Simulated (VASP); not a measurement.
# B (P-3m1) in VASP: notebook, part 2 of 2

VASP 6.6.1.

## 3. Relaxation of cell and atoms, PBE

This run uses another cell than the first one, of 7.32 Å³/atom, 1.130 times its volume.

Input file INCAR:

```
SYSTEM = B
PREC = Accurate
ENCUT = 600
EDIFF = 1E-6
ISMEAR = 0
SIGMA = 0.1
LREAL = .FALSE.
LASPH = .TRUE.
NELM = 80
ALGO = Normal
ISIF = 3
LWAVE = .FALSE.
LCHARG = .FALSE.
GGA = PE
IBRION = 2
NSW = 90
EDIFFG = -0.04
```

Input file KPOINTS:

```
regular mesh
0
G
  6 6 2
  0 0 0
```

Input file POSCAR:

```
B
1.0
    2.4741264900      0.0000000000      0.0000000000
   -1.2370632500      2.1426563900      0.0000000000
    0.0000000000      0.0000000000      9.6651630600
B
7
Direct
    0.3333333300      0.6666666700      0.7857142900
    0.6666666700      0.3333333300      0.9285714300
    0.3333333300      0.6666666700      0.0714285700
    0.6666666700      0.3333333300      0.2142857100
    0.3333333300      0.6666666700      0.3571428600
    0.0000000000      0.0000000000      0.5000000000
    0.6666666700      0.3333333300      0.6428571400
```

Potentials or basis: VASP PAW PBE potentials, release 64 (B).

On the command line:

```bash
> cat potpaw_PBE.64/B/POTCAR > POTCAR
> mpirun -np 1 vasp_std > vasp.out
```

OUTCAR:

```text
SYSTEM = B
   PREC = Accurate
   ENCUT = 600
   EDIFF = 1E-6
   ISMEAR = 0
   LREAL = .FALSE.
   LASPH = .TRUE.
   NELM = 80
   ISIF = 3
   GGA = PE
   IBRION = 2
   NSW = 90
   EDIFFG = -0.04

 ion  position               nearest neighbor table
   1  0.333  0.667  0.786-   2 1.99   2 1.99   2 1.99   7 1.99   7 1.99   7 1.99
   2  0.667  0.333  0.929-   1 1.99   3 1.99   1 1.99   3 1.99   1 1.99   3 1.99
   3  0.333  0.667  0.071-   4 1.99   2 1.99   4 1.99   2 1.99   4 1.99   2 1.99
   4  0.667  0.333  0.214-   3 1.99   3 1.99   3 1.99   5 1.99   5 1.99   5 1.99
   5  0.333  0.667  0.357-   6 1.99   6 1.99   6 1.99   4 1.99   4 1.99   4 1.99
   6  0.000  0.000  0.500-   5 1.99   7 1.99   7 1.99   5 1.99   7 1.99   5 1.99
   7  0.667  0.333  0.643-   6 1.99   6 1.99   6 1.99   1 1.99   1 1.99   1 1.99

  LATTYP: Found a hexagonal cell.
 ALAT       =     2.4741264900
 C/A-ratio  =     3.9064951202

  Lattice vectors:

 A1 = (   2.4741264900,   0.0000000000,   0.0000000000)
 A2 = (  -1.2370632500,   2.1426563900,   0.0000000000)
 A3 = (   0.0000000000,   0.0000000000,   9.6651630600)

Analysis of symmetry for initial positions (statically):
=====================================================================
 Subroutine PRICEL returns:
 Original cell was already a primitive cell.

 Routine SETGRP: Setting up the symmetry group for a
 hexagonal supercell.

 Subroutine GETGRP returns: Found 12 space group operations
 (whereof 12 operations were pure point group operations)
 out of a pool of 24 trial point group operations.

The static configuration has the point symmetry D_3d.

Analysis of symmetry for dynamics (positions and initial velocities):
=====================================================================
 Subroutine PRICEL returns:
 Original cell was already a primitive cell.

 Routine SETGRP: Setting up the symmetry group for a
 hexagonal supercell.

 Subroutine GETGRP returns: Found 12 space group operations
 (whereof 12 operations were pure point group operations)
 out of a pool of 24 trial point group operations.

The dynamic configuration has the point symmetry D_3d.

 Subroutine INISYM returns: Found 12 space group operations
 (whereof 12 operations are pure point group operations),
 and found     1 'primitive' translations

----------------------------------------------------------------------------------------

                                     Primitive cell

  volume of cell :      51.2370

  direct lattice vectors                    reciprocal lattice vectors
     2.474126490  0.000000000  0.000000000     0.404183054  0.233355196  0.000000000
    -1.237063250  2.142656390  0.000000000     0.000000000  0.466710390  0.000000000
     0.000000000  0.000000000  9.665163060     0.000000000  0.000000000  0.103464369

  length of vectors
     2.474126490  2.474126490  9.665163060     0.466710390  0.466710390  0.103464369

  position of ions in fractional coordinates (direct lattice)
     0.333333330  0.666666670  0.785714290
     0.666666670  0.333333330  0.928571430
     0.333333330  0.666666670  0.071428570
     0.666666670  0.333333330  0.214285710
     0.333333330  0.666666670  0.357142860
     0.000000000  0.000000000  0.500000000
     0.666666670  0.333333330  0.642857140

  ion indices of the primitive-cell ions
[... 50 lines left out ...]
  0.333333  0.333333  0.500000      2.000000
   k-points           NKPTS =     14   k-points in BZ     NKDIM =     14   number of bands    NBANDS=     14
   number of dos      NEDOS =    301   number of ions     NIONS =      7
   total plane-waves  NPLWV =  32000
   dimension x,y,z NGX =    20 NGY =   20 NGZ =   80
   dimension x,y,z NGXF=    40 NGYF=   40 NGZF=  160
   ions per type =               7
   NGX,Y,Z   is equivalent  to a cutoff of  13.44, 13.44, 13.76 a.u.
   NGXF,Y,Z  is equivalent  to a cutoff of  26.88, 26.88, 27.52 a.u.
 SYSTEM =  B
   PREC   = accura    normal or accurate (medium, high low for compatibility)
   ISTART =      0    job   : 0-new  1-cont  2-samecut
   ICHARG =      2    charge: 1-file 2-atom 10-const
   ISPIN  =      1    spin polarized calculation?
   LNONCOLLINEAR =      F non collinear calculations
   LSORBIT =      F    spin-orbit coupling
   LASPH  =      T    aspherical Exc in radial PAW
   ENCUT  =  600.0 eV  44.10 Ry    6.64 a.u.   4.94  4.94 19.30*2*pi/ulx,y,z
   NELM   =     80;   NELMIN=  2; NELMDL= -5     # of ELM steps
   EDIFF  = 0.1E-05   stopping-criterion for ELM
   LREAL  =      F    real-space projection
   EDIFFG = -.4E-01   stopping-criterion for IOM
   NSW    =     90    number of steps for IOM
   IBRION =      2    ionic relax: 0-MD 1-quasi-New 2-CG
   NFREE  =      1    steps in history (QN), initial steepest desc. (CG)
   ISIF   =      3    stress and relaxation
   ISYM   =      2    0-nonsym 1-usesym 2-fastsym
   POTIM  = 0.5000    time-step for ionic-motion
   TEBEG  =    0.0;   TEEND  =   0.0 temperature during run
   PSTRESS=    0.0 pullay stress
   NELECT =      21.0000    total number of electrons
   NUPDOWN=      -1.0000    fix difference up-down
   EMIN   =  10.00;   EMAX   =-10.00  energy-range for DOS
   EFERMI =   0.00;   METHOD = LEGACY
   ISMEAR =     0;   SIGMA  =   0.10  broadening in eV -4-tet -1-fermi 0-gaus
   EFERMI_NEDOS =   21; number of points for ismear=-14 and -15
   IALGO  =     38    algorithm
   IMIX   =      4    mixing-type and parameters
     AMIX     =   0.40;   BMIX     =  1.00
     AMIX_MAG =   1.60;   BMIX_MAG =  1.00
  volume/ion in A,a.u.               =       7.32        49.39
  Fermi-wavevector in a.u.,A,eV,Ry     =   1.216055  2.298012 20.120172  1.478791
  Thomas-Fermi vector in A             =   2.351422
   LORBIT       =      0    0 simple, 1 ext, 2 COOP (PROOUT), +10 PAW based schemes
   GGA     = PE    functional components
   LHFCALC =     F    Hartree Fock is set to
   AEXX    =    0.0000 exact exchange contribution
   IVDW    =     0    specifies the selected vdW correction
   LEPSILON=     F    determine dielectric tensor
   LRPA    =     F    only Hartree local field effects (RPA)
 conjugate gradient relaxation of ions
 non-spin polarized calculation
 Gauss-broadening in eV      SIGMA  =   0.10
  energy-cutoff  :      600.00
  volume of cell :       51.24
 maximum number of plane-waves:      1743
 NGX is ok and might be reduce to    20
   NGX =  9   NGY =  9   NGZ = 39

--------------------------------------- Ionic step        1  -------------------------------------------

 number of electron      21.0000000 magnetization

 Free energy of the ion-electron system (eV)
  ---------------------------------------------------
  ext. energy  EPLUGINS =         0.00000000
  ---------------------------------------------------
  free energy    TOTEN  =       -37.24248644 eV

  energy without entropy =      -37.23300681  energy(sigma->0) =      -37.23774662

------------------------ aborting loop because EDIFF is reached ----------------------------------------

  FORCE on cell =-STRESS in cart. coord.  units (eV):
  Direction    XX          YY          ZZ          XY          YZ          ZX
  --------------------------------------------------------------------------------------
  -------------------------------------------------------------------------------------
  Total       -4.7299211     -4.7299211     -9.9957509      0.0000000      0.0000000     -0.0000000
  in kB     -147.9043211   -147.9043207   -312.5664739      0.0000003      0.0000000     -0.0000000
  external PRESSURE =    -202.7917052 kB  Pullay stress =       0.0000000 kB
[... 104 lines left out ...]
  FREE ENERGIE OF THE ION-ELECTRON SYSTEM (eV)
  ---------------------------------------------------
  free  energy   TOTEN  =       -37.6331766461 eV

  energy  without entropy=      -37.6248780687  energy(sigma->0) =      -37.62902736

[... ionic steps 4 to 7 ...]

--------------------------------------- Ionic step        8  -------------------------------------------

 number of electron      21.0000000 magnetization

------------------------ aborting loop because EDIFF is reached ----------------------------------------
[... 77 lines left out ...]
--------------------------------------- Ionic step       10  -------------------------------------------

 number of electron      21.0000000 magnetization

 Free energy of the ion-electron system (eV)
  ---------------------------------------------------
  ext. energy  EPLUGINS =         0.00000000
  ---------------------------------------------------
  free energy    TOTEN  =       -37.66135230 eV

  energy without entropy =      -37.65562186  energy(sigma->0) =      -37.65848708

 E-fermi :   8.5441     XC(G=0): -12.4957

 val. band max:        8.2393138483   @ k =   0.1667   0.1667   0.5000
 cond. band min:       8.5504513915   @ k =   0.1667   0.1667   0.0000
 fundamental gap:      0.3111375432
 Fermi energy:         8.5440546809

 k-point     1 :       0.0000    0.0000    0.0000
  band No.  band energies     occupation
      1      -8.7358      2.00000
      2      -7.4368      2.00000
      3      -7.2280      2.00000
      4      -3.1961      2.00000
      5      -3.1482      2.00000
      6       3.0010      2.00000
      7       3.2764      2.00000
      8      13.9441      0.00000
      9      13.9441      0.00000
     10      14.3136      0.00000
     11      14.3136      0.00000
     12      15.7807      0.00000
     13      15.7807      0.00000
     14      16.1003      0.00000
[... 253 lines left out ...]
  FREE ENERGIE OF THE ION-ELECTRON SYSTEM (eV)
  ---------------------------------------------------
  free  energy   TOTEN  =       -37.6613523040 eV

  energy  without entropy=      -37.6556218645  energy(sigma->0) =      -37.65848708

 reached required accuracy - stopping structural energy minimisation
```

Run time: 1.9 min. Hardware: 1 thread of Intel Xeon 6975P-C, shared host; peak memory 0.17 GiB.

What came out:

* Free energy: -37.6614 eV
* Relaxed volume: 6.57 Å³/atom
* Relaxed cell: a = 2.398 Å, b = 2.398 Å, c = 9.231 Å, α = 90.00°, β = 90.00°, γ = 120.00°
* Space group after relaxing (to 0.05 Å): P-3m1 (No. 164)
* Energy gained by relaxing: 59.8 meV/atom
* Ionic steps: 10
* Pressure after relaxing: 0.1 GPa
* Largest force after relaxing: 0.016 eV/Å

Forces on the atoms (eV/Å):
```
B    0.000  0.000  0.016
B    0.000  0.000 -0.015
B    0.000  0.000  0.015
B    0.000  0.000 -0.016
B    0.000  0.000 -0.005
B    0.000  0.000  0.000
B    0.000  0.000  0.005
```

Step by step:
```
step  energy change (eV)  largest force (eV/Å)  pressure (GPa)  volume (Å³)
   1              0.0000                0.3294          -20.28        51.24
   2             -0.3337                0.2495            8.30        44.65
   3             -0.3907                0.2585           -1.00        46.33
   4             -0.4099                0.1585            0.13        45.91
   5             -0.4122                0.1081            0.65        45.72
   6             -0.4158                0.0793            0.15        45.86
   7             -0.4177                0.0608           -0.53        46.04
   8             -0.4185                0.0480            0.42        45.90
   9             -0.4185                0.0513            0.25        45.93
  10             -0.4189                0.0162            0.08        45.96
```

Final structure:
```yaml
crystal:
  lattice:
    - [2.39784, 0.00000, 0.00000]
    - [-1.19892, 2.07659, 0.00000]
    - [0.00000, 0.00000, 9.23072]
  atoms:
    - { symbol: B, position: [0.33333, 0.66667, 0.78065] }
    - { symbol: B, position: [0.66667, 0.33333, 0.92364] }
    - { symbol: B, position: [0.33333, 0.66667, 0.07636] }
    - { symbol: B, position: [0.66667, 0.33333, 0.21935] }
    - { symbol: B, position: [0.33333, 0.66667, 0.35980] }
    - { symbol: B, position: [0.00000, 0.00000, 0.50000] }
    - { symbol: B, position: [0.66667, 0.33333, 0.64020] }
```

Caveat: the k points lie up to 0.50 Å⁻¹ apart in the final cell; the bands computed are all filled at some k points, so no gap is given.

A closer look at the VASP input:

The output of one of the VASP runs behind these results (B, PBE, 6×6×2 mesh) holds a warning:

```
Your highest band is occupied at some k-points! Unless you are
performing a calculation for an insulator or semiconductor, without
unoccupied bands, you have included TOO FEW BANDS!! Please increase
the parameter NBANDS in file INCAR to ensure that the highest band
is unoccupied at all k-points. It is always recommended to include
a few unoccupied bands to accelerate the convergence of
molecular-dynamics runs (even for insulators or semiconductors),
since the presence of unoccupied bands improves wavefunction
prediction and helps to suppress 'band-crossings'.
```

With 14 bands the highest one wasn't always empty. A run without an empty band can't tell whether further states should be occupied, and if they should, its results are off.

So the calculation was run again with this line in the INCAR, all else as before:

```
NBANDS = 20
```

The warning no longer appears.

|  | first run | second run |
| --- | --- | --- |
| energy per atom, σ → 0 (eV) | -5.3798 | -5.3828 |
| relaxed volume per atom (Å³) | 6.57 | 6.57 |
| relaxed length of the first cell vector (Å) | 2.398 | 2.396 |
| relaxed length of the third cell vector (Å) | 9.231 | 9.254 |

With the change the energy per atom falls by 0.0030 eV. As far as this setting goes, the second run's values are the better ones. But the second run ends far from its input cell, whose plane waves it kept, so it should be relaxed again from there. The other settings and the input cell are as before, and weren't tested.

Both runs used VASP 6.6.1, the later one in a build with local bug fixes that don't change this comparison. The second took 53 s on one core of an Intel Xeon 6975P-C, on a shared host.
